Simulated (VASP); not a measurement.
P:

```
CELL_PARAMETERS angstrom
6.06494 0.00000 0.00000
0.00000 6.06494 0.00000
0.00000 0.00000 6.06494
ATOMIC_POSITIONS crystal
P 0.50000 0.50000 0.50000
P 0.00000 0.00000 0.00000
P 0.25000 0.00000 0.50000
P 0.50000 0.25000 0.00000
P 0.50000 0.75000 0.00000
P 0.75000 0.00000 0.50000
P 0.00000 0.50000 0.75000
P 0.00000 0.50000 0.25000
```

```yaml
Program: VASP 6.6.1
Task: relaxation of cell and atoms
Functional: PBEsol
Potentials_or_basis: VASP PAW PBE potentials, release 64 (P)
Cutoff: 600 eV
k_mesh: 4 × 4 × 4
Occupations: gaussian, width 0.1 eV
Spin: no spin polarisation
```

At the start: pressure -17.9 GPa; volume 27.89 Å³/atom.

Q: Where does the relaxation end?

A: Over 5 steps the energy falls by 1360.7 meV/atom and the volume is 13.94 Å³/atom (-50.0 %); space group Pm-3n (No. 223, to 0.1 Å) before and after.

Step by step:
| step | energy change (eV) | largest force (eV/Å) | pressure (GPa) | volume (Å³) |
| --- | --- | --- | --- | --- |
| 1 | 0.0000 | 0.0000 | -17.87 | 223.09 |
| 2 | -9.6328 | 0.0000 | -13.39 | 136.99 |
| 3 | -10.8130 | 0.0000 | -4.23 | 116.58 |
| 4 | -10.8764 | 0.0000 | 1.72 | 109.62 |
| 5 | -10.8856 | 0.0000 | -0.14 | 111.52 |

Final structure:
```yaml
crystal:
  lattice:
    - [4.81334, 0.00000, 0.00000]
    - [0.00000, 4.81334, 0.00000]
    - [0.00000, 0.00000, 4.81334]
  atoms:
    - { symbol: P, position: [0.50000, 0.50000, 0.50000] }
    - { symbol: P, position: [0.00000, 0.00000, 0.00000] }
    - { symbol: P, position: [0.25000, 0.00000, 0.50000] }
    - { symbol: P, position: [0.50000, 0.25000, 0.00000] }
    - { symbol: P, position: [0.50000, 0.75000, 0.00000] }
    - { symbol: P, position: [0.75000, 0.00000, 0.50000] }
    - { symbol: P, position: [0.00000, 0.50000, 0.75000] }
    - { symbol: P, position: [0.00000, 0.50000, 0.25000] }
```

Caveat: the volume moved by over 15 % at a fixed basis, so the end points are rough; the highest band isn't always empty, so the run may have too few bands; the PAW data sets were made with another functional, which shifts forces and pressure a little.

The PBEsol cell relaxation behind this (8 atoms in its input) took 2.3 min on one MPI rank of AMD EPYC 9R45 (Zen 5). Launch command: `mpirun -np 1 vasp_std > vasp.out`. The host was shared with other jobs, which can slow a run.

Checking the settings:

The output of the VASP run above holds a warning:

```
Your highest band is occupied at some k-points! Unless you are
performing a calculation for an insulator or semiconductor, without
unoccupied bands, you have included TOO FEW BANDS!! Please increase
the parameter NBANDS in file INCAR to ensure that the highest band
is unoccupied at all k-points. It is always recommended to include
a few unoccupied bands to accelerate the convergence of
molecular-dynamics runs (even for insulators or semiconductors),
since the presence of unoccupied bands improves wavefunction
prediction and helps to suppress 'band-crossings'.
```

With 25 bands the highest one wasn't always empty. A run without an empty band can't tell whether further states should be occupied, and if they should, its results are off.

The run was repeated with this line in the INCAR, and nothing else changed:

```
NBANDS = 35
```

The warning no longer appears.

|  | first run | second run |
| --- | --- | --- |
| relaxed volume per atom (Å³) | 13.94 | 13.93 |
| relaxed length of the first cell vector (Å) | 4.813 | 4.812 |

Here the values hardly move, which could only be known by checking.

Both runs used VASP 6.6.1, the later one in a build with local bug fixes. The second took 260 s on one core of an Intel Xeon Platinum 8375C, on a shared host.
